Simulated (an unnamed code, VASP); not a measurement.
# MgO: VASP beside the unnamed code

File INCAR:

```
SYSTEM = MgO
  PREC = Accurate
  ENCUT = 600
  EDIFF = 1E-6
  ISMEAR = 0
  SIGMA = 0.05
  LREAL = .FALSE.
  LASPH = .TRUE.
  NELM = 120
  ALGO = Normal
  ISIF = 2
  LWAVE = .FALSE.
  LCHARG = .FALSE.
  GGA = CA
  NBANDS = 15
  GGA_COMPAT = .FALSE.
```

The input KPOINTS:

```
Automatic mesh
0
G
  9 9 8
  0 0 0
```

Contents of POSCAR:

```
MgO
1.0
    2.8939505899      0.0000000000      0.0000000000
   -1.4469752949      2.5062347281      0.0000000000
    0.0000000000      0.0000000000      2.6394848000
Mg O
1 1
Direct
    0.0000000000      0.0000000000      0.0000000000
    0.3333333333      0.6666666667      0.5000000000
```

Input for the unnamed code:

```yaml
crystal:
  lattice:
    - [2.8939505899, 0.0, 0.0]
    - [-1.4469752949, 2.5062347281, 0.0]
    - [0.0, 0.0, 2.6394848]
  atoms:
    - { symbol: Mg, position: [0.0, 0.0, 0.0] }
    - { symbol: O, position: [0.3333333333, 0.6666666667, 0.5] }
basis:
  ecutwfc: 420
kpoints:
  mp_grid: { grid: [9, 9, 8] }
hamiltonian:
  xc: lda
scf:
  occupations: { method: gaussian, width: 0.05 }
output:
  forces: true
  stress: true
  eigenvalues: true
```

Change from the starting cell: strain -0.015 along x and y, -0.015 along z, atoms carried along.

Alike in both runs: task single point; functional LDA; k mesh 9 × 9 × 8; occupations gaussian, width 0.05 eV; no spin polarisation.

```csv
,VASP,unnamed code
version,VASP 6.6.1,unnamed code
potentials or method,"VASP PAW LDA potentials, release 64 (Mg_sv, O), cutoff 600 eV","scalar-relativistic, plane waves, PAW"
valence electrons in the cell,16,16
```

|  | VASP | unnamed code | unnamed code less VASP |
| --- | --- | --- | --- |
| gap on the k mesh at the Fermi level (eV) | 3.32 | 3.29 | -0.025 |
| least direct gap on the mesh (eV) | 3.73 | 3.71 | -0.022 |

LDA's correlation is that of Perdew and Zunger in VASP and of Perdew and Wang (1992) in the unnamed code.

Noted on VASP's run: the cutoff is short for stress, so the pressure is rough.

A second look at the settings:

A setting needs another look in the VASP run above. ENCUT = 600 eV leaves little margin over the default cutoff (ENMAX) of the Mg_sv potential. An incomplete basis shows most in the stress, where it acts as a false pressure (Pulay stress), and so also in a relaxed cell. The usual choice for stresses is about 1.3 times the largest ENMAX.

The run was repeated with this line in the INCAR, all else as before:

```
ENCUT = 650
```

|  | first run | second run |
| --- | --- | --- |
| pressure (GPa) | -3.17 | -3.52 |
| gap on the k mesh (eV) | 3.32 | 3.31 |

With the change the pressure falls by 0.35 GPa. As far as this setting goes, the second run's values are the better ones. The other settings and the input cell are as before, and weren't tested.

Both runs used VASP 6.6.1, the later one in a build with local bug fixes that don't change this comparison.

The VASP run was launched with:

```sh
cat potpaw_LDA.64/Mg_sv/POTCAR potpaw_LDA.64/O/POTCAR > POTCAR
mpirun -np 1 vasp_std > vasp.out
```
